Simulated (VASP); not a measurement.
Write the native input for VASP 6.6.1 that does the following.

| Item | Value |
| --- | --- |
| Task | G0W0 quasiparticle levels |
| Functional | PBE |
| Potentials or basis | VASP PAW PBE potentials, release 64 (Pb_d_GW, Te_GW) |
| Cutoff | 450 eV |
| k mesh | 4 × 4 × 4 |
| Occupations | gaussian, width 0.01 eV |
| Spin | no spin polarisation |
| GW scheme | G0W0 |
| GW iterations | 1 |
| Cutoff of the response function | 130 |
| Frequency points | 50 |
| Empty bands | 227 |
| Further INCAR settings | ALGO = EVGW0; EDIFF = 1e-08; NBANDS = 238 |

Crystal: TePb.

```
CELL_PARAMETERS angstrom
0.00000 3.23100 3.23100
3.23100 0.00000 3.23100
3.23100 3.23100 0.00000
ATOMIC_POSITIONS crystal
Pb 0.00000 0.00000 0.00000
Te 0.50000 0.50000 0.50000
```

The input as run:

POSCAR

```
TePb
1.0
    0.0000000000      3.2310000000      3.2310000000
    3.2310000000      0.0000000000      3.2310000000
    3.2310000000      3.2310000000      0.0000000000
Pb Te
1 1
Direct
    0.0000000000      0.0000000000      0.0000000000
    0.5000000000      0.5000000000      0.5000000000
```

INCAR.step1

```
PREC = Accurate
ENCUT = 450
EDIFF = 1E-8
ISMEAR = 0
SIGMA = 0.01
LREAL = F
LASPH = T
NELM = 80
ALGO = Normal
LWAVE = T
LCHARG = F
GGA = PE
```

INCAR.step2

```
PREC = Accurate
ENCUT = 450
EDIFF = 1E-8
ISMEAR = 0
SIGMA = 0.01
LREAL = F
LASPH = T
NELM = 1
ALGO = Exact
LWAVE = T
LCHARG = F
GGA = PE
NBANDS = 238
LOPTICS = T
ISTART = 1
```

INCAR.step3

```
PREC = Accurate
ENCUT = 450
EDIFF = 1E-8
ISMEAR = 0
SIGMA = 0.01
LREAL = F
LASPH = T
ALGO = EVGW0
LWAVE = F
LCHARG = F
GGA = PE
NELMGW = 1
NBANDS = 238
ENCUTGW = 130
NOMEGA = 50
PRECFOCK = Fast
ISTART = 1
NBANDSGW = 19
```

KPOINTS

```
Automatic mesh
0
Gamma
  4 4 4
```

Potentials or basis: VASP PAW PBE potentials, release 64 (Pb_d_GW, Te_GW).

Command:

```console
$ cat potpaw_PBE.64/Pb_d_GW/POTCAR potpaw_PBE.64/Te_GW/POTCAR > POTCAR
$ cp INCAR.step1 INCAR
$ mpirun -np 1 vasp_std > vasp.out
$ cp INCAR.step2 INCAR
$ mpirun -np 1 vasp_std > vasp.out
$ cp INCAR.step3 INCAR
$ mpirun -np 1 vasp_std > vasp.out
```

Results of the run:

```
Band gap on the k mesh, mean-field level : 0.73 eV, direct
Quasiparticle gap                        : 1.66 eV
Least direct quasiparticle gap           : 1.66 eV
```

Caveat: the k mesh is coarse (spacing up to 0.42 Å⁻¹), so the values aren't converged; screening cutoff and mesh are small and nothing is extrapolated, so the quasiparticle values aren't converged; spin-orbit coupling is left out, which as a rule narrows the gap of such compounds by several tenths of an eV.

It took 5.7 min on 1 thread of Intel(R) Xeon(R) 6975P-C (Granite Rapids), with other jobs on the host, peak memory 0.68 GiB.

Follow-up:

There is a warning in the output of the VASP run above:

```
Automatic setting of frequency mesh for GW failed. Frequency mesh
properly not suitable for determining QP energies. Consider
increasing number of kpoints.
```

The frequency grid, with NOMEGA = 50 and OMEGAMAX left to VASP, is too coarse for a Kohn–Sham gap of 0.73 eV. The warning speaks of k-points, but it appears when OMEGAMAX/NOMEGA is more than about half the Kohn–Sham gap, and a denser frequency grid ends it on the same k mesh.

So the calculation was run again with these lines in the INCAR, all else as before:

```
NOMEGA = 96
OMEGAMAX = 30
```

The warning no longer appears. A third run, with NOMEGA = 192, tests whether that is enough.

|  | first run | second run | third run |
| --- | --- | --- | --- |
| quasiparticle gap (eV) | 1.66 | 1.08 | 1.06 |

The coarse grid made the gap 0.58 eV wider than the second run's. Refining further moves it by only 0.02 eV, so about 1.06 eV is the value to keep from these settings. The k mesh, the bands and the response cutoff are unchanged, so this says nothing about their convergence.

All runs used VASP 6.6.1, the later ones in a build with local bug fixes that don't change this comparison. The second took 6.4 min on one core of an Intel Xeon 6975P-C, on a shared host.
